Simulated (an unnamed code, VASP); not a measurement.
# Si5Te: VASP beside the unnamed code

Contents of INCAR:

```
SYSTEM = Si5Te
  PREC = Accurate
  ENCUT = 600
  EDIFF = 1E-6
  ISMEAR = 0
  SIGMA = 0.1
  LREAL = .False.
  LASPH = .True.
  NELM = 80
  ALGO = Normal
  ISIF = 3
  LWAVE = .False.
  LCHARG = .False.
  GGA = PE
  IBRION = 2
  NSW = 100
  EDIFFG = -0.01
```

The input KPOINTS:

```
regular mesh
0
Gamma
  12 12 4
  0 0 0
```

File POSCAR:

```
Si5Te
1.0
    3.0391165447      0.0000000000      0.0000000000
    0.0000000000      3.0391165447      0.0000000000
    0.0000000000      0.0000000000     11.6809215431
Si Te
5 1
Direct
    0.5000000000      0.5000000000      0.3580936553
    0.5000000000      0.5000000000      0.6419063447
    0.0000000000      0.0000000000      0.2317291753
    0.0000000000      0.0000000000      0.7682708247
    0.0000000000      0.0000000000      0.5000000000
    0.5000000000      0.5000000000      0.0000000000
```

Input for the unnamed code:

```yaml
crystal:
  lattice:
    - [3.0391165447, 0.0, 0.0]
    - [0.0, 3.0391165447, 0.0]
    - [0.0, 0.0, 11.6809215431]
  atoms:
    - { symbol: Si, position: [0.5, 0.5, 0.3580936553] }
    - { symbol: Si, position: [0.5, 0.5, 0.6419063447] }
    - { symbol: Si, position: [0.0, 0.0, 0.2317291753] }
    - { symbol: Si, position: [0.0, 0.0, 0.7682708247] }
    - { symbol: Si, position: [0.0, 0.0, 0.5] }
    - { symbol: Te, position: [0.5, 0.5, 0.0] }
basis:
  ecutwfc: 420
kpoints:
  mp_grid: { grid: [12, 12, 4] }
hamiltonian:
  xc: pbe
scf:
  occupations: { method: gaussian, width: 0.1 }
output:
  forces: true
  stress: true
  eigenvalues: true
  write_density: true
  write_potential: true
  elf: true
  volumetric_format: npy
relax:
  adjacent_minimum: "off"
  f_tol: 0.01
  max_steps: 80
  cell: { stress_tol: 0.05 }
```

Change from the starting cell: species swapped into the Hf5Pb type (P4/mmm, No. 123).

Alike in both runs: task relaxation of cell and atoms; functional PBE; k mesh 12 × 12 × 4; occupations gaussian, width 0.1 eV; no spin polarisation.

|  | VASP | unnamed code |
| --- | --- | --- |
| version | VASP 6.6.1 | unnamed code |
| potentials or method | VASP PAW PBE potentials, release 64 (Si, Te), cutoff 600 eV | scalar-relativistic, plane waves, PAW |
| valence electrons in the cell | 26 | 36 |

The unnamed code gave:

| Property | Result |
| --- | --- |
| gap on the k mesh at the Fermi level, each at its own relaxed structure (eV) | none |
| relaxed volume (Å³/atom) | 18.09 |
| relaxed cell length with the largest relative difference (Å) | 10.001 |

Question: Which values does VASP return?

Answer: gap on the k mesh at the Fermi level, each at its own relaxed structure (eV): none; relaxed volume (Å³/atom): 18.07; relaxed cell length with the largest relative difference (Å): 9.990.

A gap of «none» marks a metal or a gap that the smearing closes. VASP's potentials hold 26 valence electrons a cell and the unnamed code's 36, so a difference there can come from the potentials and not from the codes.

Neither program's run includes spin-orbit coupling. Noted on VASP's run: too few bands were computed for a metal, which may touch its energy and stress.

Cost of the runs:

- unnamed code: 6.7 min of wall time on 1 thread of an AMD EPYC (Zen 3), started by `dft run input.yaml --threads 1 --pin off --max-ram 2560MiB --backend cpu --events-out ev --progress --plain --runs-dir out`.

Each time is that of a single run on a host shared with other jobs, which can slow it. The unnamed code's time covers its whole relaxation, of 13 steps. The unnamed code was a development build. These times show the scale of the cost.

Follow-up:

The output of the VASP run above holds a warning:

```
Your highest band is occupied at some k-points! Unless you are
performing a calculation for an insulator or semiconductor, without
unoccupied bands, you have included TOO FEW BANDS!! Please increase
the parameter NBANDS in file INCAR to ensure that the highest band
is unoccupied at all k-points. It is always recommended to include
a few unoccupied bands to accelerate the convergence of
molecular-dynamics runs (even for insulators or semiconductors),
since the presence of unoccupied bands improves wavefunction
prediction and helps to suppress 'band-crossings'.
```

With 17 bands the highest one wasn't always empty. A run without an empty band can't tell whether further states should be occupied, and if they should, its results are off.

The run was repeated with this line in the INCAR, all else as before:

```
NBANDS = 24
```

The warning no longer appears.

|  | first run | second run |
| --- | --- | --- |
| relaxed volume per atom (Å³) | 18.07 | 18.06 |
| relaxed length of the third cell vector (Å) | 9.990 | 9.986 |

Here the values hardly move, which could only be known by checking.

Both runs used VASP 6.6.1, the later one in a build with local bug fixes.
